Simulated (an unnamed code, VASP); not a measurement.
# Cross-check of BN (Qingsongite) between VASP and the unnamed code, part 2 of 3

One calculation is typed for both programs; each brings its own data sets. How far apart do they land? The structure shown comes from an earlier run, which isn't shown and may have moved the atoms alone.

VASP 6.6.1 and the unnamed code.

So far: The structure; the unnamed code: elastic constants, PBEsol, pair 1.

## (3) VASP: elastic constants, PBEsol, pair 1

Level of this step: PBEsol; plane waves and PAW (B, N) (VASP).

The same cell, functional, mesh and smearing now go to VASP, with its own data sets.

Lines of VASP's logs that name or quote its potential files are left out.

File INCAR:

```
SYSTEM = BN
PREC = Accurate
ENCUT = 600
EDIFF = 1E-08
NELM = 120
ISMEAR = 0
SIGMA = 0.02
LREAL = .FALSE.
ALGO = Normal
GGA = PS
NBANDS = 10
LORBIT = 11
LWAVE = .FALSE.
LCHARG = .FALSE.
ISIF = 3
IBRION = 6
NFREE = 2
POTIM = 0.015
NSW = 1
LASPH = .TRUE.
GGA_COMPAT = .FALSE.
EFERMI = MIDGAP
```

File POSCAR:

```
BN
1.0
    0.0000000000      2.2028134293      2.2028134293
    2.2028134293      0.0000000000      2.2028134293
    2.2028134293      2.2028134293      0.0000000000
B N
1 1
Direct
    0.0000000000      0.0000000000      0.0000000000
    0.2500000000      0.2500000000      0.2500000000
```

File KPOINTS:

```
Automatic mesh
0
Gamma
1 1 1
0 0 0
```

PAW data sets: B and N (PBE family, release 64).

On the command line:

```bash
mpirun -np 1 vasp_std
```

Some long numbers in the logs are rounded to 6 decimals here.

The program printed:

```text
[banner, memory and clock lines left out]
running    1 mpi-ranks, on    1 nodes
 distrk:  each k-point on    1 cores,    1 groups
 distr:  one band on    1 cores,    1 groups

 POSCAR found type information on POSCAR B N
 POSCAR found :  2 types and       2 ions
|                                                                             |
|               ----> ADVICE to this user running VASP <----                  |
|                                                                             |
|     You enforced a specific xc type in the INCAR file but a different       |
|     [... a line on the potential file left out ...]
|     I HOPE YOU KNOW WHAT YOU ARE DOING!                                     |
|                                                                             |

 LDA part: xc-table for (Slater+PW92), standard interpolation
 POSCAR, INCAR and KPOINTS ok, starting setup
 FFT: planning ... GRIDC
 FFT: planning ... GRID_SOFT
 FFT: planning ... GRID
 WAVECAR not read
 entering main loop
       N       E                     dE             d eps       ncg     rms          rms(c)
DAV:   1     0.391537606381E+02    0.39154E+02   -0.50039E+03    20   0.793E+02
DAV:   2    -0.127450702957E+01   -0.40428E+02   -0.38177E+02    28   0.176E+02
DAV:   3    -0.238411127495E+01   -0.11096E+01   -0.11055E+01    22   0.265E+01
[... 9 lines left out ...]
DAV:  13     0.217951196659E+01   -0.25824E-05   -0.66920E-06    20   0.155E-02    0.121E-03
DAV:  14     0.217951165414E+01   -0.31246E-06   -0.18139E-07    22   0.332E-03    0.946E-04
DAV:  15     0.217951165677E+01    0.26349E-08   -0.95803E-08    24   0.117E-03
   1 F= 0.21795117E+01 E0= 0.21795117E+01  d E =0.000000E+00
[... from here on, the cycles between the ionic steps are left out ...]
   2 F= 0.21821987E+01 E0= 0.21821987E+01  d E =0.000000E+00
   3 F= 0.21815259E+01 E0= 0.21815259E+01  d E =0.000000E+00
   9 F= 0.21781774E+01 E0= 0.21781774E+01  d E =0.000000E+00
  10 F= 0.21781774E+01 E0= 0.21781774E+01  d E =0.000000E+00
  11 F= 0.21781774E+01 E0= 0.21781774E+01  d E =0.000000E+00
  12 F= 0.21781774E+01 E0= 0.21781774E+01  d E =0.000000E+00
  13 F= 0.21781774E+01 E0= 0.21781774E+01  d E =0.000000E+00
  14 F= 0.21800015E+01 E0= 0.21800015E+01  d E =0.000000E+00
  15 F= 0.21800016E+01 E0= 0.21800016E+01  d E =0.000000E+00
  16 F= 0.21800012E+01 E0= 0.21800012E+01  d E =0.000000E+00
 Finite differences progress:
  Degree of freedom:   8/  8
  Displacement:        1/  2
  Total:              15/ 16
 bond charge predicted
       N       E                     dE             d eps       ncg     rms          rms(c)
DAV:   1     0.216806027868E+01   -0.11941E-01   -0.44006E+00    24   0.159E+01    0.925E-01
DAV:   2     0.217924781269E+01    0.11188E-01   -0.92638E-02    24   0.131E+00    0.414E-01
DAV:   3     0.217976524882E+01    0.51744E-03   -0.23190E-03    24   0.325E-01    0.213E-01
[... 3 lines left out ...]
DAV:   7     0.218000119145E+01   -0.74231E-06   -0.57821E-07    22   0.645E-03    0.792E-04
DAV:   8     0.218000116846E+01   -0.22991E-07   -0.46996E-08    24   0.157E-03    0.306E-04
DAV:   9     0.218000116343E+01   -0.50242E-08   -0.20816E-09    16   0.400E-04
  17 F= 0.21800012E+01 E0= 0.21800012E+01  d E =0.000000E+00
 Finite differences progress:
  Degree of freedom:   8/  8
  Displacement:        2/  2
  Total:              16/ 16
```

OUTCAR, selected parts (step 3):

```text
ion  position               nearest neighbor table
   1  0.000  0.000  0.000-   2 1.91   2 1.91   2 1.91   2 1.91
   2  0.250  0.250  0.250-   1 1.91   1 1.91   1 1.91   1 1.91

  LATTYP: Found a face centered cubic cell.
[... 46 lines left out ...]
     0.000000000  2.202813429  2.202813429    -0.226982455  0.226982455  0.226982455
     2.202813429  0.000000000  2.202813429     0.226982455 -0.226982455  0.226982455
     2.202813429  2.202813429  0.000000000     0.226982455  0.226982455 -0.226982455

 POSITION                                       TOTAL-FORCE (eV/Angst)
 -----------------------------------------------------------------------------------
      0.00000      0.00000      0.00000        -0.065027      0.000000      0.000000
      1.08641      1.10141      1.10141         0.065027     -0.000000     -0.000000
 -----------------------------------------------------------------------------------
    total drift:                               -0.000065      0.000000      0.000000

  FREE ENERGIE OF THE ION-ELECTRON SYSTEM (eV)
  ---------------------------------------------------
  free  energy   TOTEN  =         2.1800011634 eV

  energy  without entropy=        2.1800011634  energy(sigma->0) =        2.18000116

  SYMMETRIZED ELASTIC MODULI (kBar)
 Direction    XX          YY          ZZ          XY          YZ          ZX
 --------------------------------------------------------------------------------
 XX        1569.2346   1312.4086   1312.4086      0.0000     -0.0000      0.0000
 YY        1312.4086   1569.2346   1312.4086      0.0000      0.0000     -0.0000
 ZZ        1312.4086   1312.4086   1569.2346     -0.0000     -0.0000     -0.0000
 XY           0.0000      0.0000     -0.0000   -887.5080      0.0000     -0.0000
 YZ          -0.0000      0.0000     -0.0000      0.0000   -887.5080     -0.0000
 ZX           0.0000     -0.0000     -0.0000     -0.0000     -0.0000   -887.5080
 --------------------------------------------------------------------------------

 Eigenvectors and eigenvalues of the dynamical matrix
 ----------------------------------------------------

   1 f  =   13.180211 THz    82.813706 2PiTHz  439.644502 cm-1    54.508947 meV
[... 3 lines left out ...]

   2 f  =   13.180211 THz    82.813706 2PiTHz  439.644502 cm-1    54.508947 meV
             X         Y         Z           dx          dy          dz
      0.000000  0.000000  0.000000     0.751254    0.000000    0.000000
      1.101407  1.101407  1.101407    -0.660013    0.000000    0.000000

   3 f  =   13.180211 THz    82.813706 2PiTHz  439.644502 cm-1    54.508947 meV
             X         Y         Z           dx          dy          dz
      0.000000  0.000000  0.000000     0.000000    0.000000    0.751254
      1.101407  1.101407  1.101407     0.000000    0.000000   -0.660013

   4 f/i=    0.001315 THz     0.008264 2PiTHz    0.043870 cm-1     0.005439 meV
             X         Y         Z           dx          dy          dz
      0.000000  0.000000  0.000000    -0.660013    0.000000    0.000000
      1.101407  1.101407  1.101407    -0.751254    0.000000    0.000000

   5 f/i=    0.001315 THz     0.008264 2PiTHz    0.043870 cm-1     0.005439 meV
             X         Y         Z           dx          dy          dz
      0.000000  0.000000  0.000000     0.000000   -0.660013    0.000000
      1.101407  1.101407  1.101407     0.000000   -0.751254    0.000000

   6 f/i=    0.001315 THz     0.008264 2PiTHz    0.043870 cm-1     0.005439 meV
             X         Y         Z           dx          dy          dz
      0.000000  0.000000  0.000000     0.000000    0.000000   -0.660013
      1.101407  1.101407  1.101407     0.000000    0.000000   -0.751254

 ELASTIC MODULI CONTR FROM IONIC RELAXATION (kBar)
 Direction    XX          YY          ZZ          XY          YZ          ZX
 --------------------------------------------------------------------------------
 XX          -0.0000     -0.0000      0.0000      0.0000     -0.0000     -0.0000
 YY          -0.0000     -0.0000     -0.0000      0.0000      0.0000     -0.0000
 ZZ           0.0000     -0.0000     -0.0000     -0.0000      0.0000     -0.0000
 XY           0.0000      0.0000     -0.0000   -922.7374      0.0000     -0.0000
 YZ          -0.0000      0.0000      0.0000      0.0000   -922.7374     -0.0000
 ZX          -0.0000     -0.0000     -0.0000     -0.0000     -0.0000   -922.7374
 --------------------------------------------------------------------------------

 TOTAL ELASTIC MODULI (kBar)
 Direction    XX          YY          ZZ          XY          YZ          ZX
 --------------------------------------------------------------------------------
 XX        1569.2346   1312.4086   1312.4086      0.0000     -0.0000      0.0000
 YY        1312.4086   1569.2346   1312.4086      0.0000      0.0000     -0.0000
 ZZ        1312.4086   1312.4086   1569.2346     -0.0000     -0.0000     -0.0000
 XY           0.0000      0.0000     -0.0000  -1810.2453      0.0000     -0.0000
 YZ          -0.0000      0.0000     -0.0000      0.0000  -1810.2453     -0.0000
 ZX           0.0000     -0.0000     -0.0000     -0.0000     -0.0000  -1810.2453
 --------------------------------------------------------------------------------

 total charge
# of ion       s       p       d       tot
------------------------------------------
    1        0.305   0.947   0.000   1.252
    2        0.768   2.982   0.000   3.750
--------------------------------------------------
tot          1.073   3.929   0.000   5.002
```

CONTCAR:

```
BN
   1.00000000000000
     0.0000000000000000    2.2028134292999999    2.2028134292999999
     2.2028134292999999    0.0000000000000000    2.2028134292999999
     2.2028134292999999    2.2028134292999999    0.0000000000000000
  B               N
     1     1
Direct
     0.0000000000000000    0.0000000000000000    0.0000000000000000
     0.2534047368243906    0.2465952631756094    0.2465952631756094
```

The last energy, forces, stress and levels in OUTCAR belong to the last displaced cell, not to the cell of POSCAR. The PAW data sets were made with PBE, which is usual practice but a small mismatch for other functionals.

Levels, forces or a CONTCAR printed for this step are those of its last displaced cell, not of the structure at rest.

## (4) Differences

Known differences besides the potentials themselves: the cutoff is 420 eV in the unnamed code and 600 eV in VASP; the unnamed code makes its cores anew for this functional, VASP keeps those of its PBE data sets; VASP takes each elastic constant from one size of strain, the unnamed code from those that its log lists. Total energies have different zeros and are not compared.

Compared:

```
 quantity  unnamed   VASP  difference
C11 (GPa)   157.1   156.9     +0.13 %
C22 (GPa)   157.1   156.9     +0.13 %
C33 (GPa)   157.1   156.9     +0.13 %
C12 (GPa)   130.5   131.2     -0.54 %
C13 (GPa)   130.5   131.2     -0.54 %
C23 (GPa)   130.5   131.2     -0.54 %
C44 (GPa)  -175.5  -181.0     -3.07 %
C55 (GPa)  -175.5  -181.0     -3.07 %
C66 (GPa)  -175.5  -181.0     -3.07 %
```

## (5) the unnamed code: elastic constants, PBEsol, pair 2

Elastic constants are differences of stresses under small strains, so they test the stress and the mesh. The cell compared in this pair holds 12.43 Å³, against 21.38 Å³ for the pair before.

The structure shown comes from an earlier run, which isn't shown and may have moved the atoms alone.

File input.yaml:

```yaml
crystal:
  lattice:
    - [0.0, 1.8386352338, 1.8386352338]
    - [1.8386352338, 0.0, 1.8386352338]
    - [1.8386352338, 1.8386352338, 0.0]
  atoms:
    - { symbol: B, position: [0.0, 0.0, 0.0] }
    - { symbol: "N", position: [0.25, 0.25, 0.25] }
kpoints:
  mp_grid: { grid: [2, 2, 2] }
hamiltonian:
  xc: pbesol
scf:
  occupations: { method: gaussian, width: 0.02 }
output:
  forces: true
  stress: true
  eigenvalues: true
elastic:
  mode: relaxed_ion
  stencil: two_point
```

On the command line:

```bash
dft run input.yaml --threads 4 --pin off --max-ram 8192MiB --backend cpu --events-out ev --progress --plain --runs-dir out
```

The program printed:

```text
[...]
Crystal: 2 atoms, lattice volume = 12.431 Å³
Basis set: ecut = 420 eV, 259 PW (Γ), exchange–correlation on 36×36×36 points (8 copies of the dense FFT grid, shifted against one another)
Bands: 8, of which v1, the nominal top of the filled ones, is band 4 counted from 1 (3 counted from 0)
Symmetry: 24 space group operations
[...]
k-points: 3 of 8
[...]
2.000e-3       1.4812        -531.4373518       5     509    259   relax 0 steps, max|allowed force component| 2.36e-16 eV/Å
[...]
δ    σ_23 (GPa)             F (eV)   n_scf  n_hpsi   n_pw
    -2.000e-3      -0.8597        -531.4376024       4     556    259   relax 3 steps, max|allowed force component| 8.30e-8 eV/Å
     2.000e-3       0.8597        -531.4376024       4     556    259   relax 3 steps, max|allowed force component| 8.38e-8 eV/Å
[key lines of the parts left out:]
SCF converged after 8 iterations
Free energy (F): -531.437670 eV
Fermi energy:    12.793489 eV
P = ⅓ Tr σ = 0.0177 GPa (0.177 kbar)
```

It took 1.1 s on 4 threads of Arm Neoverse V1, shared host; peak memory 0.25 GiB.

## (6) VASP: elastic constants, PBEsol, pair 2

The same cell, functional, mesh and smearing now go to VASP, with its own data sets.

INCAR is that of step 3.

File POSCAR:

```
BN
1.0
    0.0000000000      1.8386352338      1.8386352338
    1.8386352338      0.0000000000      1.8386352338
    1.8386352338      1.8386352338      0.0000000000
B N
1 1
Direct
    0.0000000000      0.0000000000      0.0000000000
    0.2500000000      0.2500000000      0.2500000000
```

File KPOINTS:

```
Automatic mesh
0
Gamma
2 2 2
0 0 0
```

On the command line:

```bash
mpirun -np 1 vasp_std
```

The program printed:

```text
[banner, memory and clock lines left out]
running    1 mpi-ranks, on    1 nodes
[...]
[... a notice as in an earlier step ...]

 LDA part: xc-table for (Slater+PW92), standard interpolation
 POSCAR, INCAR and KPOINTS ok, starting setup
[...]
entering main loop
       N       E                     dE             d eps       ncg     rms          rms(c)
DAV:   1     0.117451352776E+02    0.11745E+02   -0.53396E+03    60   0.895E+02
DAV:   2    -0.169200509360E+02   -0.28665E+02   -0.26824E+02    70   0.182E+02
DAV:   3    -0.173539880296E+02   -0.43394E+00   -0.43344E+00    68   0.198E+01
DAV:   4    -0.173546605812E+02   -0.67255E-03   -0.67252E-03    70   0.754E-01
[...]
DAV:  11    -0.159509268865E+02   -0.52287E-05   -0.50228E-06    70   0.208E-02    0.977E-03
DAV:  12    -0.159509272449E+02   -0.35836E-06   -0.11468E-06    64   0.859E-03    0.434E-04
DAV:  13    -0.159509272394E+02    0.54160E-08   -0.15280E-08    72   0.133E-03
   1 F= -.15950927E+02 E0= -.15950927E+02  d E =0.000000E+00
[... from here on, the cycles between the ionic steps are left out ...]
   2 F= -.15945003E+02 E0= -.15945003E+02  d E =0.000000E+00
   3 F= -.15943715E+02 E0= -.15943715E+02  d E =0.000000E+00
   8 F= -.15947158E+02 E0= -.15947158E+02  d E =0.000000E+00
   9 F= -.15947158E+02 E0= -.15947158E+02  d E =0.000000E+00
  10 F= -.15947158E+02 E0= -.15947158E+02  d E =0.000000E+00
  11 F= -.15947158E+02 E0= -.15947158E+02  d E =0.000000E+00
  12 F= -.15947158E+02 E0= -.15947158E+02  d E =0.000000E+00
  13 F= -.15947158E+02 E0= -.15947158E+02  d E =0.000000E+00
  14 F= -.15948218E+02 E0= -.15948218E+02  d E =0.000000E+00
  15 F= -.15948218E+02 E0= -.15948218E+02  d E =0.000000E+00
  16 F= -.15948217E+02 E0= -.15948217E+02  d E =0.000000E+00
  17 F= -.15948217E+02 E0= -.15948217E+02  d E =0.000000E+00
 Finite differences progress:
  Degree of freedom:   8/  8
  Displacement:        2/  2
  Total:              16/ 16
```

OUTCAR, selected parts (step 6):

```text
  Total        0.0436204      0.0435477      0.0435477     -0.0000000      0.0031751      0.0000000
  in kB        5.6219037      5.6125305      5.6125305     -0.0000000      0.4092168      0.0000000
  external PRESSURE =       5.6156549 kB  Pullay stress =       0.0000000 kB

 POSITION                                       TOTAL-FORCE (eV/Angst)
 -----------------------------------------------------------------------------------
      0.00000      0.00000      0.00000        -0.361144     -0.000000     -0.000000
      0.90432      0.91932      0.91932         0.361144      0.000000      0.000000
 -----------------------------------------------------------------------------------
    total drift:                               -0.000027      0.000000      0.000000

  FREE ENERGIE OF THE ION-ELECTRON SYSTEM (eV)
  ---------------------------------------------------
  free  energy   TOTEN  =       -15.9482173750 eV

  energy  without entropy=      -15.9482173750  energy(sigma->0) =      -15.94821737

[... 3 further parts left out ...]
[key lines of the parts left out:]
E-fermi :   9.2634
```

Levels, forces or a CONTCAR printed for this step are those of its last displaced cell, not of the structure at rest.

## (7) Comparison

Both answers:

| quantity | unnamed code | VASP | difference |
| --- | --- | --- | --- |
| C11 (GPa) | 750.7 | 751.9 | -0.15 % |
| C22 (GPa) | 750.7 | 751.9 | -0.15 % |
| C33 (GPa) | 750.7 | 751.9 | -0.15 % |
| C12 (GPa) | 156.6 | 156.9 | -0.19 % |
| C13 (GPa) | 156.6 | 156.9 | -0.19 % |
| C23 (GPa) | 156.6 | 156.9 | -0.19 % |
| C44 (GPa) | 429.8 | 432.1 | -0.51 % |
| C55 (GPa) | 429.8 | 432.1 | -0.51 % |
| C66 (GPa) | 429.8 | 432.1 | -0.51 % |

## A fault in the set-up: too coarse a k mesh for elastic constants

The elastic constants of VASP's elastic run in step 3 come from the Γ point alone. They are small differences of stresses, which magnify any error of sampling. VASP doesn't warn of that. The tensor has a negative eigenvalue, which would make the crystal mechanically unstable.

Below, "first run" is VASP's elastic run in step 3. The reruns have denser meshes. The cell needs mending first: a single point on an 18×18×18 mesh shows a stress of up to 72.4 GPa on it. It is relaxed there (ISIF = 3; 2 runs), which takes its volume from 10.69 to 5.86 Å³ an atom, and the series runs on that cell. The relaxation frees the cell's shape and the atoms too, within their symmetry. So the new constants are those of the relaxed structure (space group No. 216), which lies 1.782 eV an atom below the first run's on that mesh, and needn't be the material's lowest. Changes from the first run's INCAR to the rerun's:

```diff
+KPAR = 4
```

The rerun's KPOINTS:

```
Automatic mesh
0
Gamma
14 14 14
0 0 0
```

KPAR sets how the ranks divide the work, and VASP may round the number of bands up to suit it. The runs side by side:

| run | k mesh | volume (Å³/atom) | C11 (GPa) | C12 (GPa) | C44 (GPa) |
| --- | --- | --- | --- | --- | --- |
| first run | 1×1×1 | 10.69 | 156.9 | 131.2 | -181.0 |
| the same again | 1×1×1 | 10.69 | 156.9 | 131.2 | -181.0 |
| test | 12×12×12 | 5.86 | 792.7 | 184.0 | 457.3 |
| rerun | 14×14×14 | 5.86 | 792.7 | 184.0 | 457.4 |

The last two rows agree within 0.1 GPa, so the tabulated values have converged to about that. The first run was on 1 MPI rank of Intel Xeon Platinum 8375C at 2.90GHz (Ice Lake), shared host. The later ones used another build of VASP 6.6.1, on AMD EPYC (Zen 3 and Zen 4) in virtual machines on shared hosts.

C11 goes from 156.9 to 792.7 GPa, C12 goes from 131.2 to 184.0 GPa (+40.2 %) and C44 goes from -181.0 to 457.4 GPa. The rerun's tensor is that of a stable crystal, so the instability came from the set-up. The first constants, modes and cell are no properties of BN. The unnamed code's run of that pair had the same setting and wasn't repeated, so the pair only shows how the two programs differ on such a set-up.

## A fault in the set-up: too coarse a k mesh for elastic constants

The elastic constants of VASP's elastic run in step 6 come from a 2×2×2 mesh. They are small differences of stresses, which magnify any error of sampling. VASP doesn't warn of that.

Below, "first run" is VASP's elastic run in step 6. The reruns have denser meshes. The cell needs mending first: a single point on a 22×22×22 mesh shows a stress of up to 20.3 GPa on it. It is relaxed there (ISIF = 3; 2 runs), which takes its volume from 6.22 to 5.86 Å³ an atom, and the series runs on that cell. The relaxation frees the cell's shape and the atoms too, within their symmetry. So the new constants are those of the relaxed structure (space group No. 216), which lies 0.022 eV an atom below the first run's on that mesh, and needn't be the material's lowest. Changes from the first run's INCAR to the rerun's:

```diff
+KPAR = 4
```

KPAR sets how the ranks divide the work, and VASP may round the number of bands up to suit it. The runs side by side:

| run | k mesh | volume (Å³/atom) | C11 (GPa) | C12 (GPa) | C44 (GPa) |
| --- | --- | --- | --- | --- | --- |
| first run | 2×2×2 | 6.22 | 751.9 | 156.9 | 432.1 |
| the same again | 2×2×2 | 6.22 | 751.9 | 156.9 | 432.1 |
| test | 12×12×12 | 5.86 | 792.8 | 184.1 | 457.5 |
| rerun | 14×14×14 | 5.86 | 792.9 | 184.1 | 457.5 |

The last two rows agree within 0.1 GPa, so the tabulated values have converged to about that. The first run was on 1 MPI rank of Intel Xeon Platinum 8375C at 2.90GHz (Ice Lake), shared host. The later ones used another build of VASP 6.6.1, on AMD EPYC (Zen 3 and Zen 4) in virtual machines on shared hosts.

C11 goes from 751.9 to 792.9 GPa (+5.5 %), C12 goes from 156.9 to 184.1 GPa (+17.3 %) and C44 goes from 432.1 to 457.5 GPa (+5.9 %). The first constants, modes and cell are no properties of BN. The unnamed code's run of that pair had the same setting and wasn't repeated, so the pair only shows how the two programs differ on such a set-up.

(Continued in part 3 of 3.)

[Lines on the potential files, build, host, timing and source positions are cut from VASP's logs without a mark.]

[Logs are printed without paths, hosts, clocks, repeated set-up lines and the standing remarks that a program may print on its own settings, such as how far it seeks lower states.]

[Hosts, paths, dates, database ids (printed as entryN), source tags and the programs' standing remarks are cut or masked in the printed files.]

[VASP runs that did not converge can be left out without a line of their own.]
